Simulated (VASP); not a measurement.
A run of VASP 6.6.1 is set up as follows.

The input INCAR:

```
PREC = Accurate
ENCUT = 600
EDIFF = 1E-6
ISMEAR = 0
SIGMA = 0.1
LREAL = F
LASPH = T
NELM = 80
ALGO = Fast
ISIF = 3
LWAVE = F
LCHARG = F
GGA = PE
IBRION = 2
NSW = 90
EDIFFG = -0.04
```

The input KPOINTS:

```
regular mesh
0
Gamma
  6 6 2
```

POSCAR

```
NaIr2
1.0
    3.5073162389      0.0000000000      0.0000000000
    0.0000000000      3.5073162389      0.0000000000
    0.0000000000      0.0000000000     10.5720366391
Na Ir
2 4
Direct
    0.0000000000      0.0000000000      0.0000000000
    0.5000000000      0.5000000000      0.5000000000
    0.0000000000      0.5000000000      0.2613289980
    0.0000000000      0.5000000000      0.7613289980
    0.5000000000      0.0000000000      0.2386710020
    0.5000000000      0.0000000000      0.7386710020
```

Potentials or basis: VASP PAW PBE potentials, release 64 (Na_pv, Ir).

Command:

```console
$ cat potpaw_PBE.64/Na_pv/POTCAR potpaw_PBE.64/Ir/POTCAR > POTCAR
$ mpirun -np 1 vasp_std > vasp.out
```

Task: What does it give for the relaxed volume?

Result: 21.76 Å³/atom.

Task: What does it give for the space group after relaxing (to 0.1 Å)?

Result: I4/mmm (No. 139).

Task: What does it give for the relaxed cell?

Result: a = 3.531 Å, b = 3.531 Å, c = 10.472 Å, α = 90.00°, β = 90.00°, γ = 90.00°.

Step by step:
| step | energy change (eV) | largest force (eV/Å) | pressure (GPa) | volume (Å³) |
| --- | --- | --- | --- | --- |
| 1 | 0.0000 | 0.1874 | 0.89 | 130.05 |
| 2 | -0.0034 | 0.3063 | -1.51 | 132.33 |
| 3 | -0.0071 | 0.2774 | -0.54 | 131.38 |
| 4 | -0.0189 | 0.2581 | -0.85 | 131.69 |
| 5 | -0.0627 | 0.6561 | -1.54 | 132.62 |
| 6 | -0.1512 | 0.1637 | -3.47 | 134.50 |
| 7 | -0.1581 | 0.4032 | -2.67 | 133.75 |
| 8 | -0.1641 | 0.1870 | -2.98 | 134.05 |
| 9 | -0.1684 | 0.1064 | -2.89 | 133.94 |
| 10 | -0.1730 | 0.0670 | -2.74 | 133.72 |
| 11 | -0.1784 | 0.0570 | -2.48 | 133.46 |
| 12 | -0.1913 | 0.0310 | -1.75 | 132.68 |
| 13 | -0.2019 | 0.0208 | -0.18 | 131.12 |
| 14 | -0.2019 | 0.0233 | -0.13 | 131.07 |
| 15 | -0.2021 | 0.0192 | -0.13 | 131.02 |
| 16 | -0.2026 | 0.0133 | -0.08 | 130.88 |
| 17 | -0.2032 | 0.0022 | -0.03 | 130.59 |

Caveat: the highest band isn't always empty, so the run may have too few bands.

Run time: the PBE cell relaxation behind this (6 atoms in its input) took 27 min (wall time) on one MPI rank of Intel Xeon 8259CL. The host was shared with other jobs.

Follow-up:

The output of the VASP run above holds a warning:

```
Your highest band is occupied at some k-points! Unless you are
performing a calculation for an insulator or semiconductor, without
unoccupied bands, you have included TOO FEW BANDS!! Please increase
the parameter NBANDS in file INCAR to ensure that the highest band
is unoccupied at all k-points. It is always recommended to include
a few unoccupied bands to accelerate the convergence of
molecular-dynamics runs (even for insulators or semiconductors),
since the presence of unoccupied bands improves wavefunction
prediction and helps to suppress 'band-crossings'.
```

With 30 bands the highest one wasn't always empty. A run without an empty band can't tell whether further states should be occupied, and if they should, its results are off.

The run was repeated with this line in the INCAR, all else as before:

```
NBANDS = 42
```

The warning no longer appears.

|  | first run | second run |
| --- | --- | --- |
| relaxed volume per atom (Å³) | 21.76 | 21.76 |
| relaxed length of the first cell vector (Å) | 3.531 | 3.532 |
| relaxed length of the third cell vector (Å) | 10.472 | 10.470 |

Here the values hardly move, which could only be known by checking.

Both runs used VASP 6.6.1, the later one in a build with local bug fixes. The second took 9.1 min on one core of an Intel Xeon 6975P-C, on a shared host.
